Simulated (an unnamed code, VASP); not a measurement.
**Ta (Ta(110) film of 2 layers): VASP beside the unnamed code**

Wanted: the spread between two codes on one cell, functional and k mesh. The structure shown is the start of the unnamed-code relaxation below; VASP solves that cell, so the two are compared at the walk's first step.

Calculated with the unnamed code; plane waves, with VASP 6.6.1 beside it; single point at PBE.

### Step 1. The structure

The cell holds 2 atoms: 2 Ta. Its edges and angles: a = 2.867 Å, b = 2.867 Å, c = 28.481 Å, α = 90.0°, β = 90.0°, γ = 70.5°. It derives from Ta. Vacuum lies along c. The height across the vacuum is the one that the program set for its solve, not the one typed.

As a file:

```cif
data_structure
_symmetry_space_group_name_H-M 'P 1'
_symmetry_Int_Tables_number 1
_cell_length_a 2.8665
_cell_length_b 2.8665
_cell_length_c 28.4810
_cell_angle_alpha 90.000
_cell_angle_beta 90.000
_cell_angle_gamma 70.529
_cell_volume 220.65
loop_
_atom_site_label
_atom_site_type_symbol
_atom_site_fract_x
_atom_site_fract_y
_atom_site_fract_z
_atom_site_occupancy
Ta1 Ta 0.00000 0.00000 0.19311 1
Ta2 Ta 0.50000 0.50000 0.27529 1
```

### Step 2. The unnamed code: relaxation, PBE

The unnamed code runs on its PAW soft_1 files.

The two programs are compared at the cell with which this relaxation starts, whose forces are those of its first step.

Input file input.yaml:

```yaml
crystal:
  lattice:
    - [1.655, 2.34052, 0.0]
    - [-1.655, 2.34052, 0.0]
    - [0.0, 0.0, 13.34052]
  atoms:
    - { symbol: Ta, position: [0.0, 0.0, 0.41227768] }
    - { symbol: Ta, position: [0.5, 0.5, 0.58772232] }
  periodic: [true, true, false]
kpoints:
  mp_grid: { grid: [8, 8, 1] }
hamiltonian:
  xc: pbe
  pseudopotentials: { kind: paw, paw: { folder: soft_1 } }
scf:
  occupations: { method: gaussian, width: 0.1 }
output:
  forces: true
  stress: true
  eigenvalues: true
relax:
  adjacent_minimum: "off"
  f_tol: 0.05
  max_steps: 80
  cell: { stress_2d_tol: 0.02 }
```

Launch:

```
dft run input.yaml --threads 8 --pin off --max-ram 20480MiB --backend cpu --events-out ev --progress --plain --runs-dir out
```

Some long numbers in the logs are rounded to 6 decimals here.

Output:

```text
Warning: crystal.periodic: the lattice vector that does not repeat stood 0.000° off the slab's normal, 13.341 Å along it as the deck builds it. The run solves the slab on a vector along the normal, 28.481 Å long, with every atom where it was (on the deck's vector they left 11.00 Å outside them, and the widest stretch free of ions among them is 2.34 Å). A fractional position that the run reports is one of the run's ce [...]
The last accepted step is kept in <dir> (removed where the run ends without a failure and the disk answers)
crystal.periodic: the lattice vector that does not repeat stood 0.000° off the slab's normal, 13.341 Å along it as the deck builds it. The run solves the slab on a vector along the normal, 28.481 Å long, with every atom where it was (on the deck's vector they left 11.00 Å outside them, and the widest stretch free of ions among them is 2.34 Å). A fractional position that the run reports is one of the run's cell, which [...]
Engine: dft, aarch64-unknown-linux-gnu
Pseudopotentials: kind: paw
Pseudopotential: Ta, paw, valence charge 13, recommended cutoff 420 eV (normal), soft_1/Ta.paw
Functional definition: PBE
  parameter kappa = 0.804
  parameter beta = 0.066725
  exchange = pbe_x(kappa = kappa, mu = beta*pi^2/3)
  correlation = pbe_c(beta = beta)
Crystal: 2 atoms, lattice volume = 220.646 Å³
Basis set: ecut = 420 eV, 4329 PW (Γ), exchange–correlation on 40×40×384 points (8 copies of the dense FFT grid, shifted against one another)
Bands: 17, of which v1, the nominal top of the filled ones, is band 13 counted from 1 (12 counted from 0)
Symmetry: 8 space group operations
Space group: Cmme (ITA 67), of the structure as read, at distance tolerance 6.0e-5 Å
k-points: 21 of 64
Non-local potential: Ta, projectors of the file, l = 0: 3, l = 1: 2, l = 2: 2, l = 3: 1
PAW form: soft (Blöchl's): semilocal exchange-correlation on the pseudo side does not see the compensation charge
PAW one-centre angular grid: Ta, 590 points (default); XC on 64 Gauss nodes
Initial density: superposition of atomic densities (neutral atoms: chi_scale 0, normalization atom)
Initial wavefunctions: pseudopotential atomic-orbital guess
Functional: x = pbe(κ = 0.804, μ = 0.219515), c = pbe(β = 0.066725)
SCF iter   1: F=—  HF=-19865.362594 eV  |F-HF|=—  |Δ(HF+E_count)|=         —  Δρ=2.57e-2  dr2=6.84e0  ethr=3.10e-3  ⟨swp⟩=11.2  Hψ=2876  notcnv=0
preconditioner: auto → LDOS  [metal: Δε(μ)=0.023 eV  Ē_g=4.341 eV  σ=0.100 eV  W_gap=0.13  n_scr=16 (ndim 8)  ℏωp=7.9 eV  f_vac=0.734  D(μ)=4.90/eV (n_scr^D=18)  β→1.0]
SCF iter   2: F=—  HF=-19864.091925 eV  |F-HF|=—  |Δ(HF+E_count)|=    1.27e0  Δρ=1.72e-2  dr2=1.70e0  ethr=3.10e-3  ⟨swp⟩=4.4  Hψ=1105  notcnv=0  defer=4
SCF iter   3: F=—  HF=-19864.055505 eV  |F-HF|=—  |Δ(HF+E_count)|=   3.64e-2  Δρ=5.24e-3  dr2=2.22e-1  ethr=3.10e-3  ⟨swp⟩=3.8  Hψ=964  notcnv=0  defer=4
SCF iter   4: F=—  HF=-19864.035941 eV  |F-HF|=—  |Δ(HF+E_count)|=   1.96e-2  Δρ=1.65e-3  dr2=1.40e-2  ethr=8.55e-4  ⟨swp⟩=3.4  Hψ=722  notcnv=0  defer=3
[...]
SCF 7 converged in 6 iterations: F = -19864.247081 eV  dr2 = 7.67e-9
relax step   7: F+E_penalty+E_count = -19864.24708087 eV  Δ(F+E_penalty+E_count) = -1.258e-3 eV  max|allowed force component| = 5.088e-2 eV/Å  Δτ_max = 0.0004 Å  P = +0.023 N/m  Ω = 206.683 Å³  energy of the carried Pulay correction = +4.675e-4 eV  fix = [c, alpha, beta]  reactions: c +0.000 N/m  (6 SCF iters, dr2 threshold 2.00e-7 eV, accepted)
[...]
relax step   8: F+E_penalty+E_count = -19864.24856364 eV  Δ(F+E_penalty+E_count) = -1.483e-3 eV  max|allowed force component| = 1.112e-2 eV/Å  Δτ_max = 0.0029 Å  P = -0.107 N/m  Ω = 206.656 Å³  energy of the carried Pulay correction = +4.684e-4 eV  fix = [c, alpha, beta]  reactions: c -0.000 N/m  (5 SCF iters, dr2 threshold 2.00e-7 eV, accepted)
[...]
relax step   9: F+E_penalty+E_count = -19864.24875131 eV  Δ(F+E_penalty+E_count) = -1.877e-4 eV  max|allowed force component| = 2.840e-3 eV/Å  Δτ_max = 0.0004 Å  P = +0.016 N/m  Ω = 206.505 Å³  energy of the carried Pulay correction = +4.736e-4 eV  fix = [c, alpha, beta]  reactions: c +0.000 N/m  (4 SCF iters, dr2 threshold 1.17e-7 eV, accepted)
[...]
relax step  10: F+E_penalty+E_count = -19864.24875278 eV  Δ(F+E_penalty+E_count) = -1.474e-6 eV  max|allowed force component| = 1.873e-4 eV/Å  Δτ_max = 0.0001 Å  P = -0.001 N/m  Ω = 206.525 Å³  energy of the carried Pulay correction = +4.729e-4 eV  fix = [c, alpha, beta]  reactions: c -0.000 N/m  (4 SCF iters, dr2 threshold 1.62e-9 eV, accepted)
[...]
relax step  11: F+E_penalty+E_count = -19864.24840640 eV  Δ(F+E_penalty+E_count) = +3.464e-4 eV  max|allowed force component| = 3.452e-4 eV/Å  Δτ_max = 0.0000 Å  P = -0.003 N/m  Ω = 206.525 Å³  fix = [c, alpha, beta]  reactions: c -0.000 N/m  stress off target by 7.79e-3 N/m on what of the cell is left free  SCF on the basis re-selected at this cell (its energy is not comparable with the rows above)  (6 SCF iters)
basis re-selected at this cell: Δ(F+E_penalty+E_count) = +3.464e-4 eV, ΔP = -0.002 N/m vs the last step (what re-selecting the basis moved, of the pressure what is left beyond the Pulay correction that the steps carried, after the strain that the cell walked since its last selection, with what the two solves' SCF thresholds leave and, on support functions, any second-order correction that the steps lacked; it is no m [...]
SCF converged after 6 iterations
Free energy (F): -19864.248406 eV
Harris-Foulkes:  -19864.248406 eV  (|F-HF|=6.18e-11)
Internal energy: -19864.240341 eV  (E = F + TS)
E sigma→0 (E₀):  -19864.244373 eV
Entropy (-TS):   -0.008066 eV (-4.033 meV/atom)
Fermi energy:    -4.637303 eV
--- Per-component energies (eV) ---
  E_band       = -820.666331
  E_kinetic    = 787.545451
  E_local      = -49285.471605  (includes V_loc(G=0)·N_el)
  E_nonlocal   = -21.743361
  E_hartree    = 24185.010672
  E_xc         = -640.996486
  E_vxc        = -465.234317  (∫ρ·V_xc dr)
  E_paw        = -16609.115068  (= ΣΔE_a)
  E_vpaw       = -205.784155  (= ΣTr[D̂ρ^β])
  E_aug_tail   = 0.000190  (compensation charges beyond the density's cutoff)
  E_ewald      = 21720.529866
  E_smearing   = -0.008066  (= −TS)
  E_closure    = 0.000000  (closes the sum)
  Σ components = -19864.248406   (vs F -19864.248406, Δ=0.00e0)
--- Forces (eV/Å), atoms counted from 1 ---
  atom   1  Ta     0.00000000     0.00000000    -0.00034519
  atom   2  Ta    -0.00000000     0.00000000     0.00034519
  max |Σ_I F_I| component: 0.00e0 eV/Å
--- 2D stress c σ (N/m, compression-positive) ---
        0.001353      -0.000000       0.000000
       -0.000000      -0.007785       0.000000
        0.000000       0.000000      -0.000000
  P = ½ c Tr σ = -0.0032 N/m
--- Band table (eV; the first three rows and the last of 21) ---
  k-point 0: bands = [... 9 lower, -9.8321, -7.0534, -5.7698, -5.5447, -4.8345, -3.8125, -2.6842, -0.9577]
  k-point 1: bands = [... 9 lower, -9.2949, -6.7697, -5.6520, -5.5597, -4.5059, -4.3214, -2.6602, -1.3435]
  k-point 2: bands = [... 9 lower, -8.3534, -6.2408, -5.6181, -5.3992, -5.3015, -3.2224, -2.4265, -1.5550]
  k-point 20: bands = [... 9 lower, -8.6487, -7.8532, -5.8366, -4.0088, -2.0527, -1.6093, -1.3666, -0.5078]
--- Relaxed structure (10 steps of the walk, 9 accepted, 1 SCFs on fresh bases) ---
  F+E_penalty+E_count = -19864.24840640 eV   max|allowed force component| = 3.452e-4 eV/Å   (the final SCF, on the basis selected at the relaxed cell)
  cell:  # Å, volume = 206.5254 Å³
    - [1.685073, 2.151636, 0]
    - [-1.685073, 2.151636, 0]
    - [0, 0, 28.481045]
  atoms:
    - { symbol: Ta, position: [4.899826939255652e-19, 4.899826939255652e-19, 0.194562] }
    - { symbol: Ta, position: [0.5, 0.5, 0.273838] }
```

The job ended after 8 s (8 threads of Arm Neoverse V2, shared host; peak memory 0.6 GiB).

### Step 3. VASP: single point, PBE, start cell, pair 1

The same cell, functional, mesh and smearing now go to VASP, with its own data sets.

Lines of VASP's logs that name or quote its potential files are left out.

Input file INCAR:

```
SYSTEM = Ta
PREC = Accurate
ENCUT = 400
EDIFF = 1E-06
NELM = 120
ISMEAR = 0
SIGMA = 0.1
LREAL = .FALSE.
ALGO = Normal
GGA = PE
NBANDS = 17
LASPH = .TRUE.
LORBIT = 11
LWAVE = .FALSE.
LCHARG = .FALSE.
ISIF = 2
LDIPOL = .TRUE.
IDIPOL = 3
DIPOL = 0.5 0.5 0.234
LVHAR = .TRUE.
GGA_COMPAT = .FALSE.
NELMDL = -8
KPAR = 2
```

Input file POSCAR:

```
Ta
1.0
    1.6550000000      2.3405200000      0.0000000000
   -1.6550000000      2.3405200000      0.0000000000
    0.0000000000      0.0000000000     28.4810450000
Ta
2
Direct
    0.0000000000      0.0000000000      0.1931108567
    0.5000000000      0.5000000000      0.2752890914
```

Input file KPOINTS:

```
Automatic mesh
0
Gamma
8 8 1
0 0 0
```

Potentials, in the order of the species: Ta_pv (PBE family, release 64).

Launch:

```
mpirun -np 2 vasp_std
```

Output:

```text
[banner, memory and clock lines left out]
running    2 mpi-ranks, on    1 nodes
 distrk:  each k-point on    1 cores,    2 groups
 distr:  one band on    1 cores,    1 groups

 POSCAR found type information on POSCAR Ta
 POSCAR found :  1 types and       2 ions
 LDA part: xc-table for (Slater+PW92), standard interpolation
 POSCAR, INCAR and KPOINTS ok, starting setup
 FFT: planning ... GRIDC
 FFT: planning ... GRID_SOFT
 FFT: planning ... GRID
 WAVECAR not read
 entering main loop
       N       E                     dE             d eps       ncg     rms          rms(c)
DAV:   1     0.953747744596E+02    0.95375E+02   -0.10810E+04   938   0.799E+02
DAV:   2    -0.178543867966E+02   -0.11323E+03   -0.11189E+03  1050   0.204E+02
DAV:   3    -0.227730265112E+02   -0.49186E+01   -0.48334E+01   935   0.387E+01
DAV:   4    -0.228461130098E+02   -0.73086E-01   -0.72703E-01  1033   0.509E+00
DAV:   5    -0.228485620473E+02   -0.24490E-02   -0.24474E-02  1074   0.703E-01
DAV:   6    -0.228485995049E+02   -0.37458E-04   -0.37443E-04  1075   0.653E-02
DAV:   7    -0.228486008637E+02   -0.13588E-05   -0.13591E-05  1031   0.948E-03
DAV:   8    -0.228486009108E+02   -0.47081E-07   -0.46812E-07   883   0.154E-03    0.155E+01
DAV:   9    -0.214238360940E+02    0.14248E+01   -0.42150E+00   794   0.121E+01    0.702E+00
DAV:  10    -0.212109610405E+02    0.21288E+00   -0.80827E-01   865   0.667E+00    0.800E-01
DAV:  11    -0.212067446871E+02    0.42164E-02   -0.27515E-02   989   0.123E+00    0.381E-01
DAV:  12    -0.212048415050E+02    0.19032E-02   -0.70318E-03   996   0.440E-01    0.115E-01
DAV:  13    -0.212048208980E+02    0.20607E-04   -0.61705E-04   924   0.120E-01    0.574E-02
DAV:  14    -0.212047605719E+02    0.60326E-04   -0.36919E-04   985   0.907E-02    0.236E-02
[...]
DAV:  18    -0.212052678847E+02   -0.54165E-04   -0.54260E-06   829   0.736E-03    0.270E-03
DAV:  19    -0.212052939781E+02   -0.26093E-04   -0.82703E-07   727   0.416E-03    0.978E-04
DAV:  20    -0.212053158117E+02   -0.21834E-04   -0.16110E-06   716   0.292E-03    0.796E-04
DAV:  21    -0.212053313380E+02   -0.15526E-04   -0.89914E-07   687   0.374E-03    0.676E-04
DAV:  22    -0.212053374123E+02   -0.60743E-05   -0.34768E-07   588   0.228E-03    0.164E-04
DAV:  23    -0.212053385539E+02   -0.11416E-05   -0.24251E-08   487   0.776E-04    0.223E-04
DAV:  24    -0.212053398048E+02   -0.12509E-05   -0.53003E-08   493   0.662E-04    0.439E-05
DAV:  25    -0.212053399358E+02   -0.13102E-06   -0.30215E-09   416   0.230E-04
   1 F= -.21205340E+02 E0= -.21195389E+02  d E =-.199012E-01
```

OUTCAR, selected parts (step 3):

```text
ion  position               nearest neighbor table
   1  0.000  0.000  0.193-   2 2.87   2 2.87   2 3.31   2 3.31
   2  0.500  0.500  0.275-   1 2.87   1 2.87   1 3.31   1 3.31

  LATTYP: Found a base centered orthorhombic cell.
 ALAT       =     3.3100000000
 B/A-ratio  =     1.4142114804
 C/A-ratio  =     8.6045453172

 Subroutine GETGRP returns: Found  8 space group operations
 (whereof  4 operations were pure point group operations)

The static configuration has the point symmetry C_2v.
 The point group associated with its full space group is D_2h.

 Found     21 irreducible k-points:

   k-points           NKPTS =     21   k-points in BZ     NKDIM =     21   number of bands    NBANDS=     17

   dimension x,y,z NGX =    20 NGY =   20 NGZ =  192
   dimension x,y,z NGXF=    40 NGYF=   40 NGZF=  384

   ENCUT  =  400.0 eV  29.40 Ry    5.42 a.u.   4.67  4.67 46.45*2*pi/ulx,y,z

   NELECT =      22.0000    total number of electrons

 k-points in reciprocal lattice and weights: Automatic mesh
   0.00000000  0.00000000  0.00000000       0.016
   0.12500000  0.00000000  0.00000000       0.062
   0.25000000  0.00000000  0.00000000       0.062
   0.37500000  0.00000000  0.00000000       0.062
   0.50000000  0.00000000  0.00000000       0.031
   0.12500000  0.12500000  0.00000000       0.031
   0.25000000  0.12500000  0.00000000       0.062
   0.37500000  0.12500000  0.00000000       0.062
   0.50000000  0.12500000  0.00000000       0.062
[...]
-0.37500000  0.37500000  0.00000000       0.031
   0.50000000  0.50000000  0.00000000       0.016

 dipolmoment           0.000000      0.000000      0.000002 electrons x Angstroem

 average (electrostatic) potential at core
       1 -45.4666       2 -45.4666

 E-fermi :  -2.8599

 k-point     1 :       0.0000    0.0000    0.0000
  band No.  band energies     occupation
    ...
      8      -7.7361      2.00000
      9      -4.2251      2.00000
     10      -3.5015      2.00000
     11      -3.1224      1.99979
     12      -2.9955      1.94479
     13      -2.1705      0.00000
     14      -1.1324      0.00000
     15       0.2054      0.00000
     16       0.4764      0.00000
     17       0.8869      0.00000

 k-point     2 :       0.1250    0.0000    0.0000
  band No.  band energies     occupation
    ...
      7      -9.2591      2.00000
      8      -7.2293      2.00000
      9      -4.1596      2.00000
     10      -3.6213      2.00000
     11      -3.1880      2.00000
     12      -2.7014      0.02504
     13      -2.5486      0.00001
     14      -1.0210      0.00000
     15       0.0689      0.00000
     16       0.2126      0.00000
    ...

 k-point     3 :       0.2500    0.0000    0.0000
  band No.  band energies     occupation
    ...
      8      -6.2197      2.00000
      9      -4.1953      2.00000
     10      -3.6504      2.00000
     11      -3.5430      2.00000
     12      -3.4008      2.00000
     13      -1.4955      0.00000
     14      -0.6377      0.00000
     15       0.1537      0.00000
     16       0.4419      0.00000
     17       0.8849      0.00000

  Total       -3.7784583     -4.3885512     -2.3196820      0.0000000      0.0000000      0.0000000
  in kB      -27.4365150    -31.8665820    -16.8439044      0.0000000      0.0000000      0.0000000
  external PRESSURE =     -25.3823338 kB  Pullay stress =       0.0000000 kB

  energy-cutoff  :      400.00
  volume of cell :      220.65
      direct lattice vectors                 reciprocal lattice vectors
     1.655000000  2.340520000  0.000000000     0.302114804  0.213627741  0.000000000
    -1.655000000  2.340520000  0.000000000    -0.302114804  0.213627741  0.000000000
     0.000000000  0.000000000 28.481045000     0.000000000  0.000000000  0.035111071

 POSITION                                       TOTAL-FORCE (eV/Angst)
 -----------------------------------------------------------------------------------
      0.00000      0.00000      5.50000         0.000000      0.000000      0.982540
      0.00000      2.34052      7.84052         0.000000     -0.000000     -0.982540
 -----------------------------------------------------------------------------------
    total drift:                               -0.000000      0.000000      0.000067

  FREE ENERGIE OF THE ION-ELECTRON SYSTEM (eV)
  ---------------------------------------------------
  free  energy   TOTEN  =       -21.2053399358 eV

  energy  without entropy=      -21.1854387187  energy(sigma->0) =      -21.19538933

 vacuum level on the upper side and lower side of the slab         1.842         1.842

 total charge
# of ion       s       p       d       tot
------------------------------------------
    1        0.375   6.092   2.343   8.810
    2        0.375   6.092   2.343   8.810
--------------------------------------------------
tot          0.750  12.184   4.686  17.620

[... 3 further parts left out ...]
```

The run ends at a pressure of -2.54 GPa, with forces up to 0.98 eV/Å.

### Step 4. Side by side

Known differences besides the potentials themselves: the unnamed code cuts the interaction across the vacuum, VASP repeats the sheet with a dipole correction; the data sets hold 26 valence electrons in the unnamed code (on its PAW soft_1 files) and 22 in VASP; the cutoff is 420 eV in the unnamed code and 400 eV in VASP. Total energies have different zeros and are not compared.

Forces (eV/Å; atoms numbered as in POSCAR):

```tsv
atom	unnamed code x, y, z	VASP x, y, z
Ta1	0.000, 0.000, 0.978	0.000, 0.000, 0.983
Ta2	0.000, 0.000, -0.978	0.000, 0.000, -0.983
```

The forces differ by 2.5 meV/Å r.m.s., which is 0.4 % of the r.m.s. force of 0.567 eV/Å (both taken over all components). With vacuum in the cell, a pressure given here is an average over mostly empty space and none of the material.

### Step 5. The unnamed code: relaxation, PBE

The two programs are compared at the cell with which this relaxation starts, whose forces are those of its first step.

The structure compared here is the start of the unnamed-code relaxation; VASP solves that cell, so the two are compared at the walk's first step.

Input file input.yaml:

```yaml
crystal:
  lattice:
    - [1.624286572, 2.1908252721, 0.0]
    - [-1.624286572, 2.1908252721, 0.0]
    - [0.0, 0.0, 28.4810454576]
  atoms:
    - { symbol: Ta, position: [0.0, 0.0, 0.1933368416] }
    - { symbol: Ta, position: [0.5, 0.5, 0.275063099] }
  periodic: [true, true, false]
kpoints:
  mp_grid: { grid: [12, 12, 1] }
hamiltonian:
  xc: pbe
  pseudopotentials: { kind: paw, paw: { folder: soft_1 } }
scf:
  occupations: { method: methfessel_paxton, width: 0.2 }
output:
  forces: true
  stress: true
  eigenvalues: true
  write_density: true
  write_potential: true
  elf: true
  volumetric_format: npy
relax:
  adjacent_minimum: "off"
  f_tol: 0.001
  max_steps: 60
  cell: { stress_2d_tol: 0.002 }
```

Launch:

```
dft run input.yaml --threads 8 --pin off --max-ram 20480MiB --backend cpu --events-out ev --progress --plain --runs-dir out
```

Output:

```text
[...]
Crystal: 2 atoms, lattice volume = 202.701 Å³
Basis set: ecut = 420 eV, 4001 PW (Γ), exchange–correlation on 40×40×384 points (8 copies of the dense FFT grid, shifted against one another)
Bands: 17, of which v1, the nominal top of the filled ones, is band 13 counted from 1 (12 counted from 0)
Symmetry: 8 space group operations
[...]
k-points: 43 of 144
[...]
k-point 42: bands = [... 9 lower, -8.6553, -7.9660, -5.3136, -4.3118, -2.4139, -1.4096, -1.3760, -0.8691]
--- Relaxed structure (5 steps of the walk, 5 accepted, 1 SCFs on fresh bases) ---
[...]
cell:  # Å, volume = 202.3864 Å³
    - [1.621429, 2.191277, 0]
    - [-1.621429, 2.191277, 0]
    - [0, 0, 28.4810454576]
  atoms:
    - { symbol: Ta, position: [0, 0, 0.193258] }
    - { symbol: Ta, position: [0.5, 0.5, 0.275142] }
[key lines of the parts left out:]
SCF converged after 7 iterations
Free energy (F): -19864.251957 eV
Fermi energy:    -4.695554 eV
P = ½ c Tr σ = -0.0001 N/m
```

Run time: 7.4 s. Hardware: 8 threads of Arm Neoverse V2, shared host; peak memory 0.65 GiB.

(Part 1 of 2 ends here.)

[Lines on the potential files, build, host, timing and source positions are cut from VASP's logs without a mark.]

[Logs are printed without paths, hosts, clocks, repeated set-up lines and the standing remarks that a program may print on its own settings, such as how far it seeks lower states.]

[Hosts, paths, dates, database ids (printed as entryN), source tags and the programs' standing remarks are cut or masked in the printed files.]
